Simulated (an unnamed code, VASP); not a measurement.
# WO2 in two plane-wave programs, part 3 of 3

One calculation is typed for both programs; each brings its own data sets. How far apart do they land? The cell is taken from a series of runs on this material, whose earlier steps may have relaxed, scaled, displaced or heated it; both programs get it as it stands.

VASP 6.6.1 and the unnamed code.

So far: VASP: zone-centre phonons, LDA, pair 1; the unnamed code: zone-centre phonons, LDA, pair 1; Side by side; VASP: zone-centre phonons, LDA, pair 2; the unnamed code: zone-centre phonons, LDA, pair 2; Comparison.

## 8. VASP: zone-centre phonons, LDA, pair 3

Level of this step: LDA, no spin polarisation; plane waves and PAW (W, O) (VASP).

Second derivatives magnify differences that forces hide, and they need a tight electronic threshold.

File INCAR:

```
SYSTEM = WO2
PREC = Accurate
ENCUT = 600
EDIFF = 1E-08
NELM = 120
ISMEAR = 0
SIGMA = 0.01
LREAL = .FALSE.
ALGO = Normal
GGA = CA
NBANDS = 15
LASPH = .TRUE.
LORBIT = 11
LWAVE = .FALSE.
LCHARG = .FALSE.
ISIF = 2
LDIPOL = .TRUE.
IDIPOL = 3
DIPOL = 0.5 0.5 0.348
LVHAR = .TRUE.
IBRION = 8
GGA_COMPAT = .FALSE.
EFERMI = MIDGAP
NELMDL = -8
KPAR = 2
```

File POSCAR:

```
WO2
1.0
    2.9323622913      0.0000000000      0.0000000000
   -1.4661811457      2.4185716547      0.0000000000
    0.0000000000      0.0000000000     28.7000000000
W O
1 2
Direct
    0.3322633522      0.6645267045      0.3484320557
    0.6672016571      0.3344033144      0.3901516995
    0.6672016571      0.3344033144      0.3067124119
```

File KPOINTS:

```
Automatic mesh
0
Gamma
12 12 1
0 0 0
```

Potentials, in the order of the species: W and O (LDA family, release 64).

On the command line:

```bash
$ mpirun -np 2 vasp_std
```

Numbers of over 12 decimals in the logs are rounded to 6 here.

What it wrote:

```text
[... set-up lines as in an earlier step ...]
 entering main loop
       N       E                     dE             d eps       ncg     rms          rms(c)
DAV:   1     0.178164878905E+03    0.17816E+03   -0.69734E+03  1290   0.983E+02
DAV:   2    -0.120296205653E+02   -0.19019E+03   -0.17403E+03  2229   0.211E+02
DAV:   3    -0.357217622328E+02   -0.23692E+02   -0.23466E+02  1864   0.995E+01
DAV:   4    -0.360998476379E+02   -0.37809E+00   -0.37660E+00  1578   0.149E+01
[...]
DAV:  26    -0.314595720109E+02   -0.24043E-07   -0.12770E-10  1296   0.621E-05    0.332E-05
DAV:  27    -0.314595720334E+02   -0.22438E-07   -0.84387E-11  1093   0.475E-05    0.193E-05
DAV:  28    -0.314595720391E+02   -0.57048E-08    0.22622E-11  1296   0.266E-05
   1 F= -.31459572E+02 E0= -.31459572E+02  d E =0.000000E+00
 Linear response reoptimize wavefunctions to high precision
DAV:   1    -0.314595720467E+02   -0.76579E-08    0.47898E-11  1107   0.255E-05
DAV:   2    -0.314595720467E+02   -0.13642E-10    0.61941E-11  1331   0.658E-06
 Linear response DOF=           6
 Linear response progress:
[...]
RMM:  13    -0.344352827755E+00   -0.39434E-07   -0.71480E-08  2383   0.383E-05    0.293E-06
RMM:  14    -0.344352809278E+00    0.18477E-07   -0.48208E-08  2466   0.408E-05    0.964E-07
RMM:  15    -0.344352805777E+00    0.35012E-08   -0.46806E-08  2299   0.251E-05    0.597E-07
 first order change of Fermi-energy  -0.23920E+00
 force on displaced ion       2 direction 2 :   0.000 -13.763  -1.654
 Linear response progress:
  Degree of freedom:   6/  6
       N       E                     dE             d eps       ncg     rms          rms(c)
RMM:   1    -0.438577570178E+00   -0.43858E+00    0.13432E-01  3120   0.468E+00
RMM:   2    -0.391083350120E+00    0.47494E-01   -0.17875E-02  2124   0.111E+00    0.673E-01
RMM:   3    -0.390079304917E+00    0.10040E-02   -0.14270E-02  2153   0.738E-01    0.399E-01
RMM:   4    -0.389023395915E+00    0.10559E-02   -0.37617E-03  2158   0.403E-01    0.252E-01
[...]
RMM:  18    -0.389769371098E+00    0.14215E-06    0.34082E-08  2323   0.496E-05    0.178E-06
RMM:  19    -0.389769326177E+00    0.44921E-07   -0.32450E-09  2236   0.330E-05    0.136E-06
RMM:  20    -0.389769334226E+00   -0.80490E-08    0.16171E-09  2164   0.280E-05    0.562E-07
 first order change of Fermi-energy  -0.16581E+01
 force on displaced ion       2 direction 3 :   0.000  -1.797 -29.481
 Linear response finished
```

From OUTCAR (step 8):

```text
  Total       -5.1576716     -1.7202486      0.2943498      0.0000000      0.0000000      0.0000000
  in kB      -40.5981073    -13.5407686      2.3169460      0.0000000      0.0000000      0.0000000
  external PRESSURE =     -17.2739766 kB  Pullay stress =       0.0000000 kB

 POSITION                                       TOTAL-FORCE (eV/Angst)
 -----------------------------------------------------------------------------------
     -0.00000      1.60721     10.00000         0.000000     -0.060233      0.000000
      1.46618      0.80878     11.19735        -0.000000      0.030117      0.159051
      1.46618      0.80878      8.80265        -0.000000      0.030117     -0.159051
 -----------------------------------------------------------------------------------
    total drift:                                0.000001      0.000259      0.000086

[... 1 part as in an earlier step ...]

[... 1 further part left out ...]
```

## 9. The unnamed code: zone-centre phonons, LDA, pair 3

The same cell, functional (in two slightly different forms) and mesh now go to the unnamed code, which takes its cutoff from its data sets.

The cell is taken from a series of runs on this material, whose earlier steps may have relaxed, scaled, displaced or heated it; both programs get it as it stands.

File input.yaml:

```yaml
crystal:
  lattice:
    - [2.9323622913, 0.0, 0.0]
    - [-1.4661811457, 2.4185716547, 0.0]
    - [0.0, 0.0, 28.7]
  atoms:
    - { symbol: W, position: [0.3322633522, 0.6645267045, 0.3484320557] }
    - { symbol: O, position: [0.6672016571, 0.3344033144, 0.3901516995] }
    - { symbol: O, position: [0.6672016571, 0.3344033144, 0.3067124119] }
  periodic: [true, true, false]
kpoints:
  mp_grid: { grid: [12, 12, 1] }
hamiltonian:
  xc: lda
  pseudopotentials: { kind: paw, paw: { folder: soft_1 }, xc_functional: pbe }
scf:
  occupations: { method: fixed }
output:
  eigenvalues: true
phonons:
  method: dfpt
```

On the command line:

```bash
$ dft run input.yaml --threads 4 --pin off --max-ram 16384MiB --backend cpu --events-out ev --progress --plain --runs-dir out
```

What it wrote:

```text
[...]
Crystal: 3 atoms, lattice volume = 203.544 Å³
Basis set: ecut = 420 eV, 3983 PW (Γ), exchange–correlation on 40×40×384 points (8 copies of the dense FFT grid, shifted against one another)
Bands: 17, of which v1, the nominal top of the filled ones, is band 13 counted from 1 (12 counted from 0)
Symmetry: 4 space group operations
[...]
k-point 2: bands = [... 9 lower, -11.9252, -11.8904, -9.7044, -7.2241, -4.6707, -3.9892, -3.7553, -3.1959]
  k-point 42: bands = [... 9 lower, -11.6089, -11.4414, -9.9768, -8.6077, -4.7172, -2.7390, -2.7137, -1.5977]
[...]
ASR residual: 1.484e-4 → 0.000e0 eV/Å²; symmetrization residual: 6.494e-6 eV/Å²
[...]
ASR residual per site (eV/Å²): 1.48e-4 4.35e-5 4.30e-5
  Γ frequencies (cm⁻¹): 0.00 0.00 0.00 458.40 461.71 479.82 489.18 685.73 722.62
[...]
[key lines of the parts left out:]
SCF converged after 11 iterations
Free energy (F): -11242.029885 eV
Fermi energy:    -6.313201 eV
```

It took 31 s on 4 threads of Arm Neoverse V2, shared host; peak memory 0.75 GiB.

## 10. Side by side

What differs besides the data sets and the points named for the pairs above, as far as they apply: the data sets hold 26 valence electrons in the unnamed code (on its PAW soft_1 files) and 18 in VASP. Total energies have different zeros and are not compared.

Compared:

```
                              quantity  unnamed  VASP  difference
frequency 8 of the sorted lists (cm⁻¹)   685.7  732.4       -46.7
```

That frequency is where the two lists differ most. Here are all the zone-centre modes by rising frequency (cm⁻¹; imaginary ones negative). Three are rigid translations and should lie at zero:

```csv
program,modes
unnamed code,"0.0, 0.0, 0.0, 458.4, 461.7, 479.8, 489.2, 685.7, 722.6"
VASP,"-25.6, -0.1, 0.0, 474.2, 474.4, 493.6, 505.2, 732.4, 734.1"
```

Not compared: the zone-centre modes one by one (VASP has an acoustic mode far from zero). Where the cell holds vacuum, a pressure given here is an average over it and none of the material.

## 11. Results

| Item | Value |
| --- | --- |
| difference in frequency 8 of the sorted lists (zone-centre phonons, LDA, pair 1) | -43 cm⁻¹ |
| difference in frequency 8 of the sorted lists (zone-centre phonons, LDA, pair 2) | -43 cm⁻¹ |
| difference in frequency 8 of the sorted lists (zone-centre phonons, LDA, pair 3) | -47 cm⁻¹ |

The difference in frequency 8 of the sorted lists is -43 cm⁻¹ (zone-centre phonons, LDA, pair 1). The data sets hold unlike numbers of valence electrons (26 in the unnamed code and 18 in VASP), so part of the differences may come from the potentials. What causes the difference of the zone-centre phonons, LDA, pair 1 pair stays open here. What causes the difference of the zone-centre phonons, LDA, pair 2 pair stays open here. What causes the difference of the zone-centre phonons, LDA, pair 3 pair stays open here. How closely two codes agree says nothing of how well the functional describes the real material.

## Rerun: the dipole correction in a response run

Steps 2 and 5, named below, aren't in this part.

The input of VASP's phonon run in step 8 combines linear response (IBRION = 8) with the dipole correction (LDIPOL). VASP doesn't warn of that, but in this version the combination can spoil the modes that move atoms along the normal. The modes show it: a free slab can be moved in any direction at no cost, so three of them must be zero, yet only two lie within 10 cm⁻¹ of zero.

The rerun leaves the dipole correction out. Changes to INCAR:

```diff
-LDIPOL = .TRUE.
-IDIPOL = 3
-DIPOL = 0.5 0.5 0.348
-LVHAR = .TRUE.
-KPAR = 2
+KPAR = 4
```

KPAR shares the k points among the ranks. The runs side by side:

| run | LDIPOL |
| --- | --- |
| first run | on |
| rerun | off |
| finite displacements | on |

The modes in cm⁻¹, with imaginary ones negative and each column sorted, so that a row need not be the same vibration throughout:

| no. | first run | rerun | finite displacements | unnamed code, unchanged |
| --- | --- | --- | --- | --- |
| 1 | -25.6 | -0.1 | -0.1 | 0.0 |
| 2 | -0.1 | 0.0 | 0.0 | 0.0 |
| 3 | 0.0 | 0.0 | 0.0 | 0.0 |
| 4 | 474.2 | 474.2 | 474.3 | 458.4 |
| 5 | 474.4 | 474.4 | 474.6 | 461.7 |
| 6 | 493.6 | 493.2 | 492.9 | 479.8 |
| 7 | 505.2 | 505.2 | 505.1 | 489.2 |
| 8 | 732.4 | 692.8 | 694.0 | 685.7 |
| 9 | 734.1 | 733.1 | 733.1 | 722.6 |

Finite displacements (IBRION = 6) are an independent check, and do work with the dipole correction. Row by row, the rerun and that check differ by at most 1.3 cm⁻¹. Differences are taken before rounding. The first run was on 2 MPI ranks of Intel Xeon 6975P-C (Granite Rapids), shared host. The new runs used another build of VASP 6.6.1, on 4 MPI ranks of AMD EPYC (Zen 3) in a virtual machine, shared host.

Other runs of this study shared this setting, and were rerun too (modes are numbered from the lowest):

| run | quantity | first | rerun |
| --- | --- | --- | --- |
| LDA phonon run, first cell vector 2.904 Å (step 2) | mode 1 (cm⁻¹) | -25.6 | -0.1 |
|  | mode 8 (cm⁻¹) | 735.5 | 699.6 |
| LDA phonon run, first cell vector 2.793 Å (step 5) | mode 1 (cm⁻¹) | -25.6 | -0.1 |
|  | mode 8 (cm⁻¹) | 735.4 | 699.5 |

Row by row, the first run and the rerun differ most at no. 1 (-25.6 against -0.1 cm⁻¹) and no. 8 (732.4 against 692.8 cm⁻¹). Row by row, the rerun and the unnamed code differ most at no. 4 (474.2 against 458.4 cm⁻¹), no. 6 (493.2 against 479.8 cm⁻¹) and no. 7 (505.2 against 489.2 cm⁻¹). These values supersede the first ones. Other numbers and conclusions above still rest on the first settings, and may be off too.

[Lines on the potential files, build, host, timing and source positions are cut from VASP's logs without a mark.]

[Logs are printed without paths, hosts, clocks, repeated set-up lines and the standing remarks that a program may print on its own settings, such as how far it seeks lower states.]

[Hosts, paths, dates, database ids (printed as entryN), source tags and the programs' standing remarks are cut or masked in the printed files.]

[VASP runs that did not converge can be left out without a line of their own.]
